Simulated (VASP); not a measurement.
# 3 units of PbZrO3 (001), ZrO2 faces on Al(100): relaxation and electronic structure, part 2 of 6

Aim: model 3 units of PbZrO3 (001), ZrO2 faces on Al(100) by a slab and find how far its highest filled level lies below the vacuum.

VASP 6.6.1; PBEsol with D3(BJ); plane waves and PAW (Al, Zr_sv, O, Pb).

So far. Step 2 (Surface relaxation): The run used up its steps with a largest force of 0.26 eV/Å at its last finished step, so it is continued.

**3. Going on with the relaxation**

The relaxation goes on from where it stopped.

The input, INCAR:

```
SYSTEM = Zr4Al8Pb3O11
PREC = Normal
ENCUT = 400
EDIFF = 1E-05
NELM = 120
ISMEAR = -1
SIGMA = 0.1
LREAL = Auto
ALGO = Fast
GGA = PS
IVDW = 12
NBANDS = 96
LASPH = .TRUE.
LORBIT = 11
LWAVE = .FALSE.
LCHARG = .FALSE.
KPAR = 4
IBRION = 2
NSW = 40
ISIF = 2
EDIFFG = -0.03
POTIM = 0.25
MAXMIX = 40
IDIPOL = 3
LDIPOL = .TRUE.
DIPOL = 0.5 0.5 0.519
```

The input, POSCAR:

```
Zr4Al8Pb3O11
1.0
    4.1600000000      0.0000000000      0.0000000000
    0.0000000000      4.1600000000      0.0000000000
    0.0000000000      0.0000000000     39.5341469282
Al Zr O Pb
8 4 11 3
Direct
    0.0000000000      0.5000000000      0.2297275377
    0.5000000000      0.0000000000      0.2297275377
    0.0000000000      0.0000000000      0.2803247963
    0.5000000000      0.5000000000      0.2811257648
    0.0000000000      0.5000000000      0.3306864688
    0.5000000000      0.0000000000      0.3306864688
    0.0000000000      0.0000000000      0.3783821131
    0.5000000000      0.5000000000      0.3855476172
    0.0000000000      0.0000000000      0.4602108060
    0.0000000000      0.0000000000      0.5619265065
    0.0000000000      0.0000000000      0.6641567535
    0.0000000000      0.0000000000      0.7654559748
    0.5000000000      0.0000000000      0.4598980316
    0.0000000000      0.5000000000      0.4598980316
    0.0000000000      0.0000000000      0.5090945787
    0.5000000000      0.0000000000      0.5617715530
    0.0000000000      0.5000000000      0.5617715530
    0.0000000000      0.0000000000      0.6130040145
    0.5000000000      0.0000000000      0.6648535813
    0.0000000000      0.5000000000      0.6648535813
    0.0000000000      0.0000000000      0.7173565776
    0.5000000000      0.0000000000      0.7664276971
    0.0000000000      0.5000000000      0.7664276971
    0.5000000000      0.5000000000      0.5057222574
    0.5000000000      0.5000000000      0.6132821464
    0.5000000000      0.5000000000      0.7217004696
```

The input, KPOINTS:

```
Automatic mesh
0
Gamma
8 8 1
0 0 0
```

PAW data sets: Al, Zr_sv, O and Pb (PBE family, release 64).

The run is started by

```
> mpirun -np 4 vasp_std
```

The log of the run:

```text
[banner, memory and clock lines left out]
running    4 mpi-ranks, on    1 nodes
[...]
[... a notice as in an earlier step ...]

 LDA part: xc-table for (Slater+PW92), standard interpolation
 POSCAR, INCAR and KPOINTS ok, starting setup
[...]
entering main loop
       N       E                     dE             d eps       ncg     rms          rms(c)
DAV:   1     0.119151531896E+04    0.11915E+04   -0.59739E+04  3120   0.110E+03
DAV:   2    -0.379120451239E+02   -0.12294E+04   -0.11696E+04  3664   0.310E+02
DAV:   3    -0.200245055965E+03   -0.16233E+03   -0.16072E+03  3616   0.110E+02
DAV:   4    -0.211243084732E+03   -0.10998E+02   -0.10970E+02  4664   0.258E+01
[...]
RMM:  27    -0.181816619755E+03    0.80446E-02   -0.77526E-03  4338   0.124E-01    0.152E-01
RMM:  28    -0.181815755746E+03    0.86401E-03   -0.13603E-03  4186   0.736E-02    0.129E-01
RMM:  29    -0.181812862401E+03    0.28933E-02   -0.22896E-03  4203   0.720E-02    0.985E-02
WARNING in EDDRMM: call to ZHEGV failed, returncode =   6  3     21
RMM:  30    -0.181811941401E+03    0.92100E-03   -0.92845E-04  3999   0.471E-02    0.884E-02
RMM:  31    -0.181811672777E+03    0.26862E-03   -0.25782E-04  3477   0.293E-02    0.809E-02
RMM:  32    -0.181811418711E+03    0.25407E-03   -0.16411E-04  3249   0.237E-02    0.764E-02
RMM:  33    -0.181809225811E+03    0.21929E-02   -0.32992E-03  4446   0.843E-02    0.414E-02
RMM:  34    -0.181809114451E+03    0.11136E-03   -0.49958E-04  3587   0.356E-02    0.386E-02
RMM:  35    -0.181809035900E+03    0.78550E-04   -0.23973E-04  3418   0.256E-02    0.382E-02
RMM:  36    -0.181808968965E+03    0.66936E-04   -0.23403E-04  3462   0.253E-02    0.194E-02
RMM:  37    -0.181808962165E+03    0.68001E-05   -0.10125E-04  2911   0.194E-02    0.756E-03
RMM:  38    -0.181808964138E+03   -0.19730E-05   -0.47935E-05  2475   0.139E-02
   1 F= -.18740192E+03 E0= -.18734258E+03  d E =-.187402E+03
[...]
WARNING in EDDRMM: call to ZHEGV failed, returncode =   8  4     18
[... from here on, the cycles between the ionic steps are left out ...]
   2 F= -.18740432E+03 E0= -.18734484E+03  d E =-.240648E-02
   4 F= -.18740576E+03 E0= -.18734627E+03  d E =-.139912E-02
[...]
WARNING in EDDRMM: call to ZHEGV failed, returncode =   6  3      6
[...]
WARNING in EDDRMM: call to ZHEGV failed, returncode =   8  4     34
   7 F= -.18740836E+03 E0= -.18734907E+03  d E =-.161792E-02
  10 F= -.18741001E+03 E0= -.18735065E+03  d E =-.164616E-02
  13 F= -.18741207E+03 E0= -.18735270E+03  d E =-.529914E-03
[...]
WARNING in EDDRMM: call to ZHEGV failed, returncode =   8  4     23
[...]
WARNING in EDDRMM: call to ZHEGV failed, returncode =   6  3     59
  16 F= -.18741587E+03 E0= -.18735634E+03  d E =-.432677E-02
[...]
WARNING in EDDRMM: call to ZHEGV failed, returncode =   8  4     27
[...]
WARNING in EDDRMM: call to ZHEGV failed, returncode =   6  3     20
  19 F= -.18741791E+03 E0= -.18735839E+03  d E =-.173164E-02
[...]
WARNING in EDDRMM: call to ZHEGV failed, returncode =   8  4      6
  22 F= -.18742041E+03 E0= -.18736075E+03  d E =-.423515E-02
[...]
WARNING in EDDRMM: call to ZHEGV failed, returncode =   6  3     43
WARNING in EDDRMM: call to ZHEGV failed, returncode =   6  3     53
[...]
WARNING in EDDRMM: call to ZHEGV failed, returncode =   8  4     57
  25 F= -.18742527E+03 E0= -.18736559E+03  d E =-.485856E-02
[...]
WARNING in EDDRMM: call to ZHEGV failed, returncode =   6  3     49
[...]
WARNING in EDDRMM: call to ZHEGV failed, returncode =   8  4     23
[...]
WARNING in EDDRMM: call to ZHEGV failed, returncode =   6  3     49
  28 F= -.18742807E+03 E0= -.18736854E+03  d E =-.280115E-02
[...]
WARNING in EDDRMM: call to ZHEGV failed, returncode =   8  4     33
[...]
WARNING in EDDRMM: call to ZHEGV failed, returncode =   8  4     52
[...]
WARNING in EDDRMM: call to ZHEGV failed, returncode =   8  4     11
  31 F= -.18742890E+03 E0= -.18736960E+03  d E =-.830788E-03
[...]
WARNING in EDDRMM: call to ZHEGV failed, returncode =   8  4     51
[...]
WARNING in EDDRMM: call to ZHEGV failed, returncode =   8  4     24
  34 F= -.18743353E+03 E0= -.18737429E+03  d E =-.252035E-02
  37 F= -.18743725E+03 E0= -.18737810E+03  d E =-.131247E-02
[...]
WARNING in EDDRMM: call to ZHEGV failed, returncode =   8  4     37
[...]
WARNING in EDDRMM: call to ZHEGV failed, returncode =   6  3     65
  39 F= -.18743811E+03 E0= -.18737896E+03  d E =-.687596E-03
[...]
WARNING in EDDRMM: call to ZHEGV failed, returncode =   6  3     43
  40 F= -.18743833E+03 E0= -.18737919E+03  d E =-.912473E-03
[...]
```

The job ended after 41 min (4 MPI ranks of AMD EPYC 7R43, shared host; peak memory 2.5 GiB).

From OUTCAR (step 3):

```text
 Edisp (eV)   -5.63789

 dipolmoment           0.000000      0.000000     -0.073113 electrons x Angstroem

 k-point     1 :       0.0000    0.0000    0.0000
  band No.  band energies     occupation
    ...
     72       0.6464      1.99999
     73       0.6464      1.99999
     74       0.8576      1.99991
     75       1.8686      0.92453
     76       1.9301      0.63444
     77       2.6047      0.00109
     78       2.6047      0.00109
     79       3.4887      0.00000
     80       3.6102      0.00000
     81       3.9131      0.00000
    ...

 Edisp (eV)   -5.63863

  Total     -24.25119   -24.25119    -7.66459     0.00000     0.00000    -0.00000
  in kB     -56.79167   -56.79167   -17.94901     0.00000     0.00000    -0.00000
  external pressure =      -43.84 kB  Pullay stress =        0.00 kB

 POSITION                                       TOTAL-FORCE (eV/Angst)
 -----------------------------------------------------------------------------------
      0.00000      2.08000      9.22535        -0.000000     -0.000000      0.018944
      2.08000      0.00000      9.22535        -0.000000     -0.000000      0.018944
      0.00000      0.00000     11.21478        -0.000000     -0.000000     -0.007051
      2.08000      2.08000     11.24093        -0.000000     -0.000000      0.009299
      0.00000      2.08000     13.19546        -0.000000     -0.000000     -0.016397
      2.08000      0.00000     13.19546        -0.000000     -0.000000     -0.016397
      0.00000      0.00000     15.02063         0.000000     -0.000000      0.000321
      2.08000      2.08000     15.41637        -0.000000     -0.000000      0.025077
      0.00000      4.16000     18.12588        -0.000000     -0.000000     -0.048448
      0.00000      0.00000     22.15189        -0.000000     -0.000000      0.027239
      0.00000      0.00000     26.19984        -0.000000     -0.000000     -0.060219
      0.00000      0.00000     30.21074        -0.000000     -0.000000      0.072923
      2.08000      0.00000     18.11866        -0.000000      0.000000      0.028057
      0.00000      2.08000     18.11866        -0.000000      0.000000      0.028057
[...]
-----------------------------------------------------------------------------------
    total drift:                                0.000000     -0.000000     -0.017194

  FREE ENERGIE OF THE ION-ELECTRON SYSTEM (eV)
  ---------------------------------------------------
  free  energy   TOTEN  =      -187.4383306023 eV

  energy  without entropy=     -187.3200467542  energy(sigma->0) =     -187.37918868

 vacuum level on the upper side and lower side of the slab         5.054         5.812

[... 7 parts as in an earlier step ...]

[... 12 further parts left out ...]
[key lines of the parts left out:]
E-fermi :   1.8534
```

Relaxation path (22 of 40):

| step | energy less that of the first step (eV) | largest force (eV/Å) |
| --- | --- | --- |
| 1 | 0.0000 | 0.2565 |
| 3 | -0.0024 | 0.1149 |
| 5 | -0.0048 | 0.1301 |
| 7 | -0.0064 | 0.1924 |
| 8 | -0.0071 | 0.1652 |
| 10 | -0.0081 | 0.0908 |
| 12 | -0.0096 | 0.1096 |
| 14 | -0.0115 | 0.0914 |
| 16 | -0.0140 | 0.4542 |
| 18 | -0.0147 | 0.3192 |
| 20 | -0.0177 | 0.1819 |
| 21 | -0.0181 | 0.2268 |
| 23 | -0.0192 | 0.1259 |
| 25 | -0.0233 | 0.2625 |
| 27 | -0.0261 | 0.1476 |
| 29 | -0.0271 | 0.1714 |
| 31 | -0.0270 | 0.3892 |
| 33 | -0.0303 | 0.1466 |
| 34 | -0.0316 | 0.1785 |
| 36 | -0.0340 | 0.1075 |
| 38 | -0.0355 | 0.0975 |
| 40 | -0.0364 | 0.0729 |

The atoms that moved most (Å):

| atom | dx | dy | dz | length |
| --- | --- | --- | --- | --- |
| Al8 | 0.000 | 0.000 | 0.174 | 0.174 |
| Al1 | 0.000 | 0.000 | 0.143 | 0.143 |
| Al2 | 0.000 | 0.000 | 0.143 | 0.143 |
| Al3 | 0.000 | 0.000 | 0.132 | 0.132 |
| Al4 | 0.000 | 0.000 | 0.127 | 0.127 |
| Al5 | 0.000 | 0.000 | 0.122 | 0.122 |
| Al6 | 0.000 | 0.000 | 0.122 | 0.122 |
| Pb26 | 0.000 | 0.000 | -0.072 | 0.072 |

The relaxed structure:

```
Al Zr O Pb
1.0
     4.16000    0.00000    0.00000
     0.00000    4.16000    0.00000
     0.00000    0.00000   39.53415
Al Zr O Pb
8 4 11 3
Direct
  0.00000 0.50000 0.23335
  0.50000 0.00000 0.23335
  0.00000 0.00000 0.28367
  0.50000 0.50000 0.28433
  0.00000 0.50000 0.33377
  0.50000 0.00000 0.33377
  0.00000 0.00000 0.37994
  0.50000 0.50000 0.38995
  0.00000 0.00000 0.45849
  0.00000 0.00000 0.56032
  0.00000 0.00000 0.66271
  0.00000 0.00000 0.76417
  0.50000 0.00000 0.45830
  0.00000 0.50000 0.45830
  0.00000 0.00000 0.50770
  0.50000 0.00000 0.56013
  0.00000 0.50000 0.56013
  0.00000 0.00000 0.61167
  0.50000 0.00000 0.66316
  0.00000 0.50000 0.66316
  0.00000 0.00000 0.71579
  0.50000 0.00000 0.76547
  0.00000 0.50000 0.76547
  0.50000 0.50000 0.50481
  0.50000 0.50000 0.61218
  0.50000 0.50000 0.71989
```

The run used up its steps with a largest force of 0.07 eV/Å at its last finished step, short of the threshold.

**4. Potential and states of the slab**

A static run writes the electrostatic potential without exchange and correlation (LVHAR), which is flat in the vacuum and gives the level to count from. The dipole correction cancels the field that unlike faces would set up across the vacuum.

The input, INCAR:

```
SYSTEM = Zr4Al8Pb3O11
PREC = Normal
ENCUT = 400
EDIFF = 1E-06
NELM = 120
ISMEAR = -1
SIGMA = 0.1
LREAL = Auto
ALGO = Fast
GGA = PS
IVDW = 12
NBANDS = 96
LASPH = .TRUE.
LORBIT = 11
LWAVE = .FALSE.
LCHARG = .TRUE.
IDIPOL = 3
LDIPOL = .TRUE.
DIPOL = 0.5 0.5 0.519
LVHAR = .TRUE.
LVACPOTAV = .TRUE.
LELF = .TRUE.
NEDOS = 1500
```

The input, POSCAR:

```
Zr4Al8Pb3O11
1.0
    4.1600000000      0.0000000000      0.0000000000
    0.0000000000      4.1600000000      0.0000000000
    0.0000000000      0.0000000000     39.5341469282
Al Zr O Pb
8 4 11 3
Direct
    0.0000000000      0.5000000000      0.2333513494
    0.5000000000      0.0000000000      0.2333513494
    0.0000000000      0.0000000000      0.2836731765
    0.5000000000      0.5000000000      0.2843346035
    0.0000000000      0.5000000000      0.3337738101
    0.5000000000      0.0000000000      0.3337738101
    0.0000000000      0.0000000000      0.3799407481
    0.5000000000      0.5000000000      0.3899506913
    0.0000000000      0.0000000000      0.4584866850
    0.0000000000      0.0000000000      0.5603229853
    0.0000000000      0.0000000000      0.6627142585
    0.0000000000      0.0000000000      0.7641683495
    0.5000000000      0.0000000000      0.4583039356
    0.0000000000      0.5000000000      0.4583039356
    0.0000000000      0.0000000000      0.5076963622
    0.5000000000      0.0000000000      0.5601275376
    0.0000000000      0.5000000000      0.5601275376
    0.0000000000      0.0000000000      0.6116717200
    0.5000000000      0.0000000000      0.6631632114
    0.0000000000      0.5000000000      0.6631632114
    0.0000000000      0.0000000000      0.7157888204
    0.5000000000      0.0000000000      0.7654749708
    0.0000000000      0.5000000000      0.7654749708
    0.5000000000      0.5000000000      0.5048104483
    0.5000000000      0.5000000000      0.6121813022
    0.5000000000      0.5000000000      0.7198903348
```

KPOINTS is that of step 3.

The run is started by

```
> mpirun -np 4 vasp_std
```

The log of the run:

```text
[banner, memory and clock lines left out]
running    4 mpi-ranks, on    1 nodes
 distrk:  each k-point on    4 cores,    1 groups
 distr:  one band on    1 cores,    4 groups

 POSCAR found type information on POSCAR AlZrO Pb
 POSCAR found :  4 types and      26 ions
 [... a notice as in an earlier step ...]

 LDA part: xc-table for (Slater+PW92), standard interpolation
 POSCAR, INCAR and KPOINTS ok, starting setup
 FFT: planning ... GRIDC
 FFT: planning ... GRID_SOFT
 FFT: planning ... GRID
 WAVECAR not read
 entering main loop
       N       E                     dE             d eps       ncg     rms          rms(c)
DAV:   1     0.118839153633E+04    0.11884E+04   -0.59813E+04  3128   0.110E+03
DAV:   2    -0.385228782403E+02   -0.12269E+04   -0.11675E+04  3672   0.310E+02
DAV:   3    -0.200093732161E+03   -0.16157E+03   -0.15991E+03  3608   0.109E+02
DAV:   4    -0.211121848351E+03   -0.11028E+02   -0.11000E+02  4720   0.258E+01
DAV:   5    -0.211822488874E+03   -0.70064E+00   -0.70044E+00  4472   0.478E+00    0.607E+01
RMM:   6    -0.182010345656E+03    0.29812E+02   -0.14076E+02  3366   0.284E+01    0.282E+01
RMM:   7    -0.222604076245E+03   -0.40594E+02   -0.32415E+01  4411   0.107E+01    0.223E+01
RMM:   8    -0.523568569268E+03   -0.30096E+03   -0.15317E+02  4834   0.165E+01    0.644E+01
RMM:   9    -0.306029017764E+03    0.21754E+03   -0.98559E+01  4469   0.105E+01    0.442E+01
RMM:  10    -0.230727555087E+03    0.75301E+02   -0.27540E+01  4249   0.878E+00    0.356E+01
RMM:  11    -0.189760477379E+03    0.40967E+02   -0.23796E+01  4179   0.879E+00    0.170E+01
RMM:  12    -0.185221198560E+03    0.45393E+01   -0.95161E+00  4022   0.666E+00    0.853E+00
RMM:  13    -0.182723928173E+03    0.24973E+01   -0.28138E+00  4235   0.352E+00    0.592E+00
RMM:  14    -0.182277271506E+03    0.44666E+00   -0.12608E+00  4727   0.209E+00    0.450E+00
RMM:  15    -0.182377761790E+03   -0.10049E+00   -0.17302E-01  5010   0.876E-01    0.499E+00
RMM:  16    -0.182060288745E+03    0.31747E+00   -0.81734E-01  4717   0.163E+00    0.307E+00
RMM:  17    -0.181895991065E+03    0.16430E+00   -0.42389E-01  4782   0.114E+00    0.200E+00
RMM:  18    -0.181884751993E+03    0.11239E-01   -0.92356E-02  4924   0.563E-01    0.143E+00
RMM:  19    -0.181876846974E+03    0.79050E-02   -0.27671E-02  4994   0.347E-01    0.106E+00
RMM:  20    -0.181861463778E+03    0.15383E-01   -0.35285E-02  4654   0.441E-01    0.602E-01
RMM:  21    -0.181851255334E+03    0.10208E-01   -0.17093E-02  4878   0.266E-01    0.383E-01
RMM:  22    -0.181844898558E+03    0.63568E-02   -0.59955E-03  5095   0.139E-01    0.315E-01
RMM:  23    -0.181837931068E+03    0.69675E-02   -0.43538E-03  4848   0.127E-01    0.230E-01
RMM:  24    -0.181828723729E+03    0.92073E-02   -0.72005E-03  4884   0.143E-01    0.162E-01
RMM:  25    -0.181825241010E+03    0.34827E-02   -0.22956E-03  4946   0.881E-02    0.153E-01
RMM:  26    -0.181821519629E+03    0.37214E-02   -0.16411E-03  4968   0.682E-02    0.142E-01
RMM:  27    -0.181813940729E+03    0.75789E-02   -0.38881E-03  4970   0.913E-02    0.127E-01
RMM:  28    -0.181812198629E+03    0.17421E-02   -0.90973E-04  4956   0.544E-02    0.109E-01
RMM:  29    -0.181809754665E+03    0.24440E-02   -0.74501E-04  4891   0.440E-02    0.995E-02
RMM:  30    -0.181808133056E+03    0.16216E-02   -0.51142E-04  4941   0.344E-02    0.930E-02
RMM:  31    -0.181804421491E+03    0.37116E-02   -0.16123E-03  5027   0.571E-02    0.755E-02
RMM:  32    -0.181800239967E+03    0.41815E-02   -0.57194E-03  5269   0.103E-01    0.386E-02
RMM:  33    -0.181799889886E+03    0.35008E-03   -0.13129E-03  5060   0.488E-02    0.369E-02
WARNING in EDDRMM: call to ZHEGV failed, returncode =   8  4     21
RMM:  34    -0.181799741643E+03    0.14824E-03   -0.41380E-04  4921   0.324E-02    0.224E-02
RMM:  35    -0.181799709866E+03    0.31777E-04   -0.28372E-04  4814   0.241E-02    0.190E-02
WARNING in EDDRMM: call to ZHEGV failed, returncode =   8  4     11
RMM:  36    -0.181799730693E+03   -0.20827E-04   -0.16883E-04  4767   0.217E-02    0.143E-02
RMM:  37    -0.181799714245E+03    0.16448E-04   -0.57358E-05  4336   0.160E-02    0.121E-02
WARNING in EDDRMM: call to ZHEGV failed, returncode =   6  3     10
WARNING in EDDRMM: call to ZHEGV failed, returncode =   8  4     16
WARNING in EDDRMM: call to ZHEGV failed, returncode =   8  4      8
WARNING in EDDRMM: call to ZHEGV failed, returncode =   6  3     21
RMM:  38    -0.181799713676E+03    0.56869E-06   -0.31872E-05  4287   0.106E-02    0.591E-03
WARNING in EDDRMM: call to ZHEGV failed, returncode =   8  4      2
RMM:  39    -0.181799714550E+03   -0.87311E-06   -0.12248E-05  3542   0.670E-03    0.541E-03
RMM:  40    -0.181799715826E+03   -0.12769E-05   -0.99111E-06  3527   0.582E-03    0.483E-03
RMM:  41    -0.181799715209E+03    0.61727E-06   -0.54714E-06  2960   0.450E-03
|                                                                             |
|           W    W    AA    RRRRR   N    N  II  N    N   GGGG   !!!           |
|           W    W   A  A   R    R  NN   N  II  NN   N  G    G  !!!           |
|           W    W  A    A  R    R  N N  N  II  N N  N  G       !!!           |
|           W WW W  AAAAAA  RRRRR   N  N N  II  N  N N  G  GGG   !            |
|           WW  WW  A    A  R   R   N   NN  II  N   NN  G    G                |
|           W    W  A    A  R    R  N    N  II  N    N   GGGG   !!!           |
|                                                                             |
|     Did not find any points to average over, which means that no vacuum     |
|     field-free region was found. Please increase the size of  your cell     |
|     in the dimension of the dipole correction to obtain accurate            |
|     workfunction values.                                                    |
|                                                                             |

   1 F= -.18743834E+03 E0= -.18737920E+03  d E =-.118287E+00
```

The job ended after 6.4 min (4 MPI ranks; peak memory 0.95 GiB; 25 min of CPU time).

**Finishing the relaxation**

The relaxation in step 3 stopped after 40 ionic steps without meeting its force threshold of 0.03 eV/Å, because NSW = 40 allowed no more. The sign is a missing line: its log doesn't end with «reached required accuracy». So its last structure isn't yet a minimum, and its CONTCAR becomes the POSCAR of a further run.

The new tries, beside the failed run:

| run | outcome | wall time |
| --- | --- | --- |
| first run | not converged after 40 ionic steps | 41 min |
| a restart from CONTCAR | converged after 11 ionic steps | 2.9 min |

The first run was on 4 MPI ranks of AMD EPYC 7R43 (Zen 3), shared host. The rerun used another build of VASP 6.6.1, on 16 MPI ranks of AMD EPYC (Zen 4) in a virtual machine, shared host. The input that worked differs from the first in these lines:

```diff
-NSW = 40
+NSW = 200
```

Started by `mpirun -np 16 vasp_std`, it ends with:

```text
RMM:   2    -0.181799644017E+03   -0.16150E-04   -0.34417E-04  3265   0.649E-02    0.103E-02
RMM:   3    -0.181799659879E+03   -0.15862E-04   -0.82035E-05  2991   0.228E-02    0.121E-02
RMM:   4    -0.181799659074E+03    0.80476E-06   -0.77665E-06  1813   0.892E-03
  11 F= -.18743993E+03 E0= -.18738079E+03  d E =-.176935E-03
 curvature:  -2.55 expect dE=-0.160E-03 dE for cont linesearch -0.104E-04
 trial: gam= 0.06120 g(F)=  0.626E-04 g(S)=  0.000E+00 ort = 0.497E-04 (trialstep = 0.863E+00)
 search vector abs. value=  0.710E-04
 reached required accuracy - stopping structural energy minimisation
```

Among its results: energy -187.3808 eV; no gap. The further steps changed the free energy by -1.6 meV for the cell. Wherever the unfinished run's energy is used above, it is off by that much.

(Part 2 of 6 ends here.)

[Lines on the potential files, build, host, timing and source positions are cut from VASP's logs without a mark.]

[Logs are printed without paths, hosts, clocks, repeated set-up lines and the standing remarks that a program may print on its own settings, such as how far it seeks lower states.]

[Hosts, paths, dates, database ids (printed as entryN), source tags and the programs' standing remarks are cut or masked in the printed files.]

[In band tables of VASP the shares of atoms and orbitals are scaled to a sum of 1 inside the atoms' spheres.]

[Runs that stopped without an error message from VASP are left out.]
